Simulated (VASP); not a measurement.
# Mg2Si: excitons from the Bethe-Salpeter equation, part 2 of 3

What does the electron-hole attraction do to the spectrum of Mg2Si? The cell is of the fluorite type, one of the forms listed for this formula. The start is a cell from a database of measured crystal structures.

VASP 6.6.1, plane waves and PAW; the level of theory is named at each step.

So far. Step 2 (Ground state): The cell has a gap of 0.201 eV on mesh and path. Step 3 (Empty bands): WAVECAR now holds 152 bands for 8 electrons. Its independent-particle dielectric tensor has xx, yy, zz = 21.7, 21.7, 21.7 on this mesh, which isn't tested for convergence in mesh or bands and lacks local fields.

### Step 4. G0W0

This step: G0W0 on PBE; plane waves and PAW (Mg_GW, Si_GW) (VASP 6.6.1).

G0W0 keeps orbitals and screening fixed and shifts each of the lowest NBANDSGW levels once. LWAVE keeps the quasiparticle levels in WAVECAR, and the W files hold the screened interaction for the next step.

INCAR reads:

```
SYSTEM = Mg2Si
PREC = Accurate
ENCUT = 300
ISMEAR = 0
SIGMA = 0.01
LREAL = .FALSE.
GGA = PE
NBANDS = 152
ALGO = EVGW0
NELMGW = 1
ENCUTGW = 100
NOMEGA = 48
PRECFOCK = Fast
NBANDSGW = 16
LWAVE = .TRUE.
LCHARG = .FALSE.
```

POSCAR reads:

```
Mg2Si
1.0
    0.0000000000      3.1750000000      3.1750000000
    3.1750000000      0.0000000000      3.1750000000
    3.1750000000      3.1750000000      0.0000000000
Mg Si
2 1
Direct
    0.2500000000      0.2500000000      0.2500000000
    0.7500000000      0.7500000000      0.7500000000
    0.0000000000      0.0000000000      0.0000000000
```

KPOINTS reads:

```
Automatic mesh
0
Gamma
6 6 6
0 0 0
```

The projector-augmented-wave data sets are Mg_GW and Si_GW (PBE family, release 64).

Command:

```
$ mpirun -np 8 vasp_std
```

Log:

```text
[banner, memory and clock lines left out]
running    8 mpi-ranks, on    1 nodes
 distrk:  each k-point on    8 cores,    1 groups
 distr:  one band on    1 cores,    8 groups

 POSCAR found type information on POSCAR MgSi
 POSCAR found :  2 types and       3 ions
 [... a notice as in an earlier step ...]

|                                                                             |
|           W    W    AA    RRRRR   N    N  II  N    N   GGGG   !!!           |
|           W    W   A  A   R    R  NN   N  II  NN   N  G    G  !!!           |
|           W    W  A    A  R    R  N N  N  II  N N  N  G       !!!           |
|           W WW W  AAAAAA  RRRRR   N  N N  II  N  N N  G  GGG   !            |
|           WW  WW  A    A  R   R   N   NN  II  N   NN  G    G                |
|           W    W  A    A  R    R  N    N  II  N    N   GGGG   !!!           |
|                                                                             |
|     The default for ENCUTGWSOFT is different in this version of VASP.       |
|     please manually set ENCUTGWSOFT =100 in the INCAR file.                 |
|                                                                             |

 LDA part: xc-table for (Slater+PW92), standard interpolation
 found WAVECAR, reading the header
 POSCAR, INCAR and KPOINTS ok, starting setup
 FFT: planning ... GRIDC
 FFT: planning ... GRID_SOFT
 FFT: planning ... GRID
 reading WAVECAR
 the WAVECAR file was read successfully
 initial charge from wavefunction
 available memory per node:     92.07 GB, setting MAXMEM to     94275

 The Fermi energy was updated, please check that it is located mid-gap
 values below the HOMO (VB) or above the LUMO (CB) will cause erroneous energies
 E-fermi :   3.5943

 calculate exact exchange contribution
 the WAVEDER file was read successfully
|                                                                             |
|           W    W    AA    RRRRR   N    N  II  N    N   GGGG   !!!           |
|           W    W   A  A   R    R  NN   N  II  NN   N  G    G  !!!           |
|           W    W  A    A  R    R  N N  N  II  N N  N  G       !!!           |
|           W WW W  AAAAAA  RRRRR   N  N N  II  N  N N  G  GGG   !            |
|           WW  WW  A    A  R   R   N   NN  II  N   NN  G    G                |
|           W    W  A    A  R    R  N    N  II  N    N   GGGG   !!!           |
|                                                                             |
|     Automatic setting of frequency mesh for GW failed. Frequency mesh       |
|     properly not suitable for determining QP energies. Consider             |
|     increasing number of kpoints.                                           |
|                                                                             |

energies w=
    0.000    0.000    0.207    0.000    0.412    0.000    0.616    0.000
    0.818    0.000    1.016    0.000    1.212    0.000    1.403    0.000
    1.591    0.000    1.776    0.000    1.957    0.000    2.135    0.000
    2.311    0.000    2.485    0.000    2.657    0.000    2.828    0.000
    3.000    0.000    3.172    0.000    3.345    0.000    3.521    0.000
    3.700    0.000    3.883    0.000    4.072    0.000    4.268    0.000
    4.471    0.000    4.685    0.000    4.910    0.000    5.150    0.000
    5.407    0.000    5.684    0.000    5.985    0.000    6.317    0.000
    6.685    0.000    7.097    0.000    7.565    0.000    8.101    0.000
    8.726    0.000    9.465    0.000   10.355    0.000   11.451    0.000
   12.835    0.000   14.637    0.000   17.082    0.000   20.584    0.000
   26.004    0.000   35.478    0.000   56.165    0.000  136.079    0.000
 responsefunction array rank=     160
 LDA part: xc-table for (Slater+PW92), standard interpolation

 min. memory requirement per mpi rank    191.3 MB, per node   1530.4 MB

 allocating   6 responsefunctions rank=   160
 shmem allocating  48 responsefunctions rank=   160
 response function shared by NCSHMEM nodes    1
 Doing            6  frequencies on each core in blocks of           48
NQ=   1    0.0000    0.0000    0.0000,
|.........|.........|.........|.........|.........|.........|.........|.........
 performed        333000 updates of chi_q(r,r)
[... 31 lines left out ...]
 performed       7604000 updates of chi_q(r,r)
 total number of BLAS operations       1306.77 Gflops
NQ=  10    0.3333    0.3333    0.0000,
|.........|.........|.........|.........|.........|.........|.........|.........
 performed       8273000 updates of chi_q(r,r)
 total number of BLAS operations       1413.20 Gflops
NQ=  11    0.5000    0.3333    0.0000,
|.........|.........|.........|.........|.........|.........|.........|.........
 performed       9462000 updates of chi_q(r,r)
 total number of BLAS operations       1610.55 Gflops
NQ=  12   -0.3333    0.3333    0.0000,
|.........|.........|.........|.........|.........|.........|.........|.........
 performed      10398000 updates of chi_q(r,r)
 total number of BLAS operations       1761.65 Gflops
NQ=  13    0.5000    0.5000    0.0000,
|.........|.........|.........|.........|.........|.........|.........|.........
 performed      10877000 updates of chi_q(r,r)
 total number of BLAS operations       1847.96 Gflops
NQ=  14    0.5000    0.3333    0.1667,
|.........|.........|.........|.........|.........|.........|.........|.........
 performed      12076000 updates of chi_q(r,r)
 total number of BLAS operations       2044.16 Gflops
NQ=  15   -0.3333    0.3333    0.1667,
|.........|.........|.........|.........|.........|.........|.........|.........
 performed      13148000 updates of chi_q(r,r)
 total number of BLAS operations       2217.23 Gflops
NQ=  16   -0.3333    0.5000    0.1667,
|.........|.........|.........|.........|.........|.........|.........|.........
 performed      14084000 updates of chi_q(r,r)
 total number of BLAS operations       2385.84 Gflops
 resolving degeneracies of screened two electron integrals

 calculate QP shifts <psi_nk| G(iteration)W_0 |psi_nk>: iteration 1
 writing wavefunctions
 entering main loop
```

Wall time 2.5 min (8 MPI ranks of AMD EPYC 7R43, shared host); peak memory 1.8 GiB; 19 min of CPU time.

OUTCAR, selected parts (step 4):

```text
The static configuration has the point symmetry O_h .

 Found     16 irreducible k-points:

   k-points           NKPTS =     16   k-points in BZ     NKDIM =    216   number of bands    NBANDS=    152

   NELECT =       8.0000    total number of electrons

 E-fermi :   3.5943

 QP shifts <psi_nk| G(iteration)W_0 |psi_nk>: iteration 1
 for sc-GW calculations column KS-energies equals QP-energies in previous step
 and V_xc(KS)=  KS-energies - (<T + V_ion + V_H > + <T+V_H+V_ion>^1  + <V_x>^1)
 k-point   1 :       0.0000    0.0000    0.0000
  band No.  KS-energies  QP-energies   sigma(KS)   V_xc(KS)     V^pw_x(r,r')   Z            occupation Imag(sigma)
      1      -5.6232      -5.8933      -9.7998      -9.3796     -15.3929       0.6427       2.0000       1.0851
      2       3.4936       3.0982     -10.5275      -9.9839     -10.9957       0.7274       2.0000       0.0384
      3       3.4936       3.0982     -10.5275      -9.9839     -10.9957       0.7274       2.0000       0.0384
      4       3.4936       3.0982     -10.5275      -9.9839     -10.9957       0.7274       2.0000       0.0384
      5       5.3668       5.4739      -8.6809      -8.8265      -4.8873       0.7354       0.0000      -0.0644
      6       6.0607       6.1522      -8.2382      -8.3640      -4.4203       0.7271       0.0000      -0.0648
      7       6.0607       6.1522      -8.2382      -8.3640      -4.4203       0.7271       0.0000      -0.0648
      8       6.0607       6.1522      -8.2382      -8.3640      -4.4203       0.7271       0.0000      -0.0648
    ...

 k-point   2 :       0.1667    0.0000    0.0000
  band No.  KS-energies  QP-energies   sigma(KS)   V_xc(KS)     V^pw_x(r,r')   Z            occupation Imag(sigma)
      1      -5.3759      -5.6486      -9.8604      -9.4389     -15.3339       0.6470       2.0000       1.0309
      2       1.7887       1.3846      -9.8947      -9.3241     -11.0419       0.7082       2.0000       0.0600
      3       3.2465       2.8475     -10.3892      -9.8400     -10.9366       0.7264       2.0000       0.0399
      4       3.2465       2.8475     -10.3892      -9.8400     -10.9366       0.7264       2.0000       0.0399
      5       5.4169       5.5369      -8.3979      -8.5614      -4.6952       0.7341       0.0000      -0.0582
      6       6.4641       6.5536      -8.3728      -8.4968      -4.3931       0.7218       0.0000      -0.0726
      7       6.4641       6.5536      -8.3728      -8.4968      -4.3931       0.7218       0.0000      -0.0726
      8       7.3115       7.4091      -8.9918      -9.1284      -4.6975       0.7148       0.0000      -0.1015
    ...

 k-point   3 :       0.3333    0.0000    0.0000
  band No.  KS-energies  QP-energies   sigma(KS)   V_xc(KS)     V^pw_x(r,r')   Z            occupation Imag(sigma)
      1      -4.7163      -4.9879     -10.0759      -9.6610     -15.2392       0.6543       2.0000       0.8944
      2      -0.2587      -0.6691      -9.4418      -8.8401     -11.8265       0.6822       2.0000       0.1692
      3       2.9147       2.5018     -10.3234      -9.7511     -11.0399       0.7214       2.0000       0.0443
      4       2.9147       2.5018     -10.3234      -9.7511     -11.0399       0.7214       2.0000       0.0443
      5       4.9332       5.0780      -8.4330      -8.6290      -4.8913       0.7386       0.0000      -0.0502
      6       6.3088       6.3728      -8.0699      -8.1580      -4.0777       0.7269       0.0000      -0.0706
      7       6.3088       6.3728      -8.0699      -8.1580      -4.0777       0.7269       0.0000      -0.0706
      8       8.7042       8.6177      -7.6843      -7.5635      -2.7406       0.7167       0.0000      -0.2101
    ...

[... 7 parts as in an earlier step ...]

[... 5 further parts left out ...]
```

This step gave:

```yaml
quasiparticle_gap_on_the_mesh: 0.5286 eV
smallest_direct_quasiparticle_gap_on_the_mesh: 2.376 eV
gap_of_the_starting_orbitals_on_the_mesh: 0.2013 eV
```

GW takes the gap from 0.201 to 0.529 eV. The value holds for 152 bands, ENCUTGW = 100 eV and this mesh, and isn't shown to be converged in them. VASP warns that the automatic setting of its frequency mesh failed and advises more k points, so the value is in doubt.

### Step 5. BSE, Tamm-Dancoff

This step: BSE on G0W0 on PBE; plane waves and PAW (Mg_GW, Si_GW) (VASP 6.6.1).

The Bethe-Salpeter equation adds the screened attraction of electron and hole to the quasiparticle pairs; ANTIRES = 0 leaves out the coupling to antiresonant pairs.

INCAR reads:

```
SYSTEM = Mg2Si
PREC = Accurate
ENCUT = 300
ISMEAR = 0
SIGMA = 0.01
LREAL = .FALSE.
GGA = PE
NBANDS = 152
ALGO = BSE
NBANDSO = 4
NBANDSV = 4
OMEGAMAX = 25
NEDOS = 1000
CSHIFT = 0.1
PRECFOCK = Fast
LWAVE = .FALSE.
LCHARG = .FALSE.
ENCUTGW = 100
ANTIRES = 0
```

POSCAR is that of step 4.

KPOINTS is that of step 4.

Command:

```
$ mpirun -np 8 vasp_std
```

Log:

```text
[banner, memory and clock lines left out]
running    8 mpi-ranks, on    1 nodes
 distrk:  each k-point on    8 cores,    1 groups
 distr:  one band on    1 cores,    8 groups

 POSCAR found type information on POSCAR MgSi
 POSCAR found :  2 types and       3 ions
|                                                                             |
|           W    W    AA    RRRRR   N    N  II  N    N   GGGG   !!!           |
|           W    W   A  A   R    R  NN   N  II  NN   N  G    G  !!!           |
|           W    W  A    A  R    R  N N  N  II  N N  N  G       !!!           |
|           W WW W  AAAAAA  RRRRR   N  N N  II  N  N N  G  GGG   !            |
|           WW  WW  A    A  R   R   N   NN  II  N   NN  G    G                |
|           W    W  A    A  R    R  N    N  II  N    N   GGGG   !!!           |
|                                                                             |
|     For optimal performance we recommend to set                             |
|       NCORE = 2 up to number-of-cores-per-socket                            |
|     NCORE specifies how many cores store one orbital (NPAR=cpu/NCORE).      |
|     This setting can greatly improve the performance of VASP for DFT.       |
|     The default, NCORE=1 might be grossly inefficient on modern             |
|     multi-core architectures or massively parallel machines. Do your [...]  |
|     Unfortunately you need to use the default for GW and RPA                |
|     calculations (for HF NCORE is supported but not extensively tested      |
|     yet).                                                                   |
|                                                                             |

|                                                                             |
|           W    W    AA    RRRRR   N    N  II  N    N   GGGG   !!!           |
|           W    W   A  A   R    R  NN   N  II  NN   N  G    G  !!!           |
|           W    W  A    A  R    R  N N  N  II  N N  N  G       !!!           |
|           W WW W  AAAAAA  RRRRR   N  N N  II  N  N N  G  GGG   !            |
|           WW  WW  A    A  R   R   N   NN  II  N   NN  G    G                |
|           W    W  A    A  R    R  N    N  II  N    N   GGGG   !!!           |
|                                                                             |
|     The default for ENCUTGWSOFT is different in this version of VASP.       |
|     please manually set ENCUTGWSOFT =100 in the INCAR file.                 |
|                                                                             |

 LDA part: xc-table for (Slater+PW92), standard interpolation
 found WAVECAR, reading the header
 POSCAR, INCAR and KPOINTS ok, starting setup
 FFT: planning ... GRIDC
 FFT: planning ... GRID_SOFT
 FFT: planning ... GRID
 reading WAVECAR
 the WAVECAR file was read successfully
 initial charge from wavefunction
 available memory per node:     92.38 GB, setting MAXMEM to     94595

 The Fermi energy was updated, please check that it is located mid-gap
 values below the HOMO (VB) or above the LUMO (CB) will cause erroneous energies
 E-fermi :   3.3625

 the WAVEDER file was read successfully
 responsefunction array rank=     160

 min. memory requirement per mpi rank    133.9 MB, per node   1071.4 MB

 Doing            0  frequencies on each core in blocks of            0
 Found all WFULLXXXX.tmp files
 reading now WFULL0001.tmp
 reading now WFULL0002.tmp
 reading now WFULL0003.tmp
 reading now WFULL0004.tmp
 reading now WFULL0005.tmp
 reading now WFULL0006.tmp
 reading now WFULL0007.tmp
 reading now WFULL0008.tmp
 reading now WFULL0009.tmp
 reading now WFULL0010.tmp
 reading now WFULL0011.tmp
 reading now WFULL0012.tmp
 reading now WFULL0013.tmp
 reading now WFULL0014.tmp
 reading now WFULL0015.tmp
 reading now WFULL0016.tmp
 parallelization over k-points
 Using distributed matrix
 Using distributed eigensolver
 allocating two-electron 4 orbital integral table    4    4    4    4
 BSE setting up matrix
 available memory per node:     92.18 GB, setting MAXMEM to     94395
 Calculate matrix elements of the BSE Hamiltonian:
 Workload is divided into blocks of two-electron 4 orbital integrals computed in
  parallel.
 Each block/integral has dimensions  of (   4,   4,   4,   4) orbitals
 Total number of blocks/integrals:                23436
 Number of spins:                                     1
 Number of kpoints:                                 216
 Spin channel:                                        1
  Number of blocks of unoccupied bands:               1
  Number of blocks of occupied bands:                 1
 Number of rows/columns of blocks:                  216

                                                        Time (sec)
               Integrals                 Ranks       Real         CPU
  [         1 -       1728/     23436]     8         2.21        0.00
  [      1729 -       3456/     23436]     8         4.29        0.00
  [      3457 -       5184/     23436]     8         6.37        0.00
  [      5185 -       6912/     23436]     8         8.39        0.00
  [      6913 -       8640/     23436]     8        10.49        0.00
  [      8641 -      10368/     23436]     8        12.53        0.00
  [     10369 -      12096/     23436]     8        14.59        0.00
  [     12097 -      13824/     23436]     8        16.64        0.00
  [     13825 -      15552/     23436]     8        18.70        0.00
  [     15553 -      17280/     23436]     8        20.75        0.00
  [     17281 -      19008/     23436]     8        22.76        0.00
  [     19009 -      20736/     23436]     8        24.80        0.00
  [     20737 -      22464/     23436]     8        26.82        0.00
  [     22465 -      23328/     23436]     8        27.77        0.00
  [     23329 -      23436/     23436]     8        28.01        0.00

 BSE redistributing all elements
 BSE diagonalizing matrix PDSYEVX_ZHEEVX_DESC
 BSE calculating oscillator strength
```

Elapsed: 37 s, on 8 MPI ranks; peak memory 2.4 GiB.

Parts of OUTCAR (step 5):

```text
   NELECT =       8.0000    total number of electrons

 E-fermi :   3.3625

[... 8 parts as in an earlier step ...]

[... 2 further parts left out ...]
```

This step gave:

```yaml
lowest_excitation: 2.282 eV
```

The imaginary dielectric function, xx has structure finer than the step of the table below, so its rows give means over 1 eV, whole bins alone (the curve runs from 0 to 25 eV). Peaks (eV: height): 2.4: 84.9.

From 4 filled and 4 empty bands alone, without any pair above OMEGAMAX = 25 eV, so strength is missing wherever others contribute; lines are broadened by CSHIFT, which also makes the tail under the first line. Table of imaginary dielectric function, xx by photon energy; means over each step:

| photon energy (eV) | imaginary dielectric function, xx |
| --- | --- |
| 1 | 0.780 |
| 2 | 22.7 |
| 3 | 39.1 |
| 4 | 7.99 |
| 5 | 6.49 |
| 6 | 3.57 |
| 7 | 0.943 |
| 8 | 0.929 |
| 9 | 0.534 |
| 10 | 0.441 |
| 11 | 0.183 |
| 12 | 0.125 |
| 13 | 0.134 |
| 14 | 0.0598 |
| 15 | 0.0175 |
| 16 | 0.0114 |
| 17 | 0.00889 |
| 18 | 0.00723 |

Some of the lowest 40 states alone, with states under 2.5 meV apart joined, scaled to the strongest line shown. Lines of the exciton spectrum (strongest = 100):

| position (eV) | lines merged | oscillator strength |
| --- | --- | --- |
| 2.282 | 3 | 24 |
| 2.412 | 3 | 100 |
| 2.428 | 5 | 0.0 |
| 2.442 | 3 | 0.0 |
| 2.449 | 3 | 1.5 |
| 2.484 | 3 | 16 |
| 2.489 | 13 | 0.0 |

The lowest excitation lies at 2.282 eV, -94 meV against the direct gap of these orbitals, a distance that this coarse mesh makes far too large. Peak heights aren't converged with the mesh, least of all at the onset.

### Rerun on a finer frequency grid

One thing was left open. The log of the run of step 4 says:

```text
|     Automatic setting of frequency mesh for GW failed. Frequency mesh       |
|     properly not suitable for determining QP energies. Consider             |
|     increasing number of kpoints.                                           |
```

The input set NOMEGA = 48 and nothing else about the grid, which reaches 136 eV with a spacing of 0.89 eV near 10 eV. Its first step, 0.21 eV, is too large beside a starting gap of 0.20 eV. The warning suggests more k points, but the grid itself can be refined on the same mesh. Unless CSHIFT is set, fewer frequencies also mean a wider broadening of the response, and a wide broadening shifts the quasiparticle levels.

The cure is more frequencies, with the end of the grid's dense part (OMEGAMAX) set by hand. CSHIFT is fixed as well, or the broadening would change with every grid. After a fresh ground state and empty bands, the GW step runs with these changes:

```diff
-NOMEGA = 48
+NOMEGA = 384
+MAXMEM = 1400
+OMEGAMAX = 30
+CSHIFT = 0.2
```

MAXMEM only caps each rank's memory. All runs of the test:

| run | NOMEGA | OMEGAMAX (eV) | CSHIFT (eV) | spacing near 10 eV (eV) | grid warning | gap (eV) | wall time |
| --- | --- | --- | --- | --- | --- | --- | --- |
| first run | 48 | default | default | 0.89 | yes | 0.529 | 2.5 min |
| the same again | 48 | default | default | 0.89 | yes | 0.529 | 2.3 min |
| test | 192 | 30 | 0.4 | 0.12 | yes | 0.546 | 2.7 min |
| test | 192 | 30 | 0.2 | 0.12 | yes | 0.533 | 2.6 min |
| rerun | 384 | 30 | 0.2 | 0.07 | no | 0.532 | 3 min |

Doubling the grid from 192 to 384 points moves the gap by 1 meV, and the warning is gone. Halving the broadening from 0.4 to 0.2 eV moves it by 13 meV. So the frequency integration is now good to about 0.02 eV. The first run was on 8 MPI ranks of AMD EPYC 7R43 (Zen 3), shared host. The new runs used another build of VASP 6.6.1, on 8 MPI ranks of AMD EPYC (Zen 4) in a virtual machine, shared host.

The Bethe-Salpeter steps read the quasiparticle levels and the screening, so they were run again on the new ones:

| step | lowest excitation, first (eV) | rerun (eV) | below the direct gap, first (eV) | below it, rerun (eV) | wall time |
| --- | --- | --- | --- | --- | --- |
| BSE, Tamm-Dancoff | 2.282 | 2.266 | 0.094 | 0.094 | 37 s → 48 s |

The gap goes from 0.529 to 0.532 eV. So the coarse grid happened to matter little here, which only the rerun could show. Convergence in the bands, the response cutoff and the k mesh is a separate matter, which this test doesn't settle.

(Continued in part 3 of 3.)

[Lines on the potential files, build, host, timing and source positions are cut from VASP's logs without a mark.]

[Logs are printed without paths, hosts, clocks, repeated set-up lines and the standing remarks that a program may print on its own settings, such as how far it seeks lower states.]

[Hosts, paths, dates, database ids (printed as entryN), source tags and the programs' standing remarks are cut or masked in the printed files.]

[Pressures printed for these runs are not shown converged in the cutoff: they can be off by several GPa and have the wrong sign.]

[In band tables of VASP the shares of atoms and orbitals are scaled to a sum of 1 inside the atoms' spheres.]
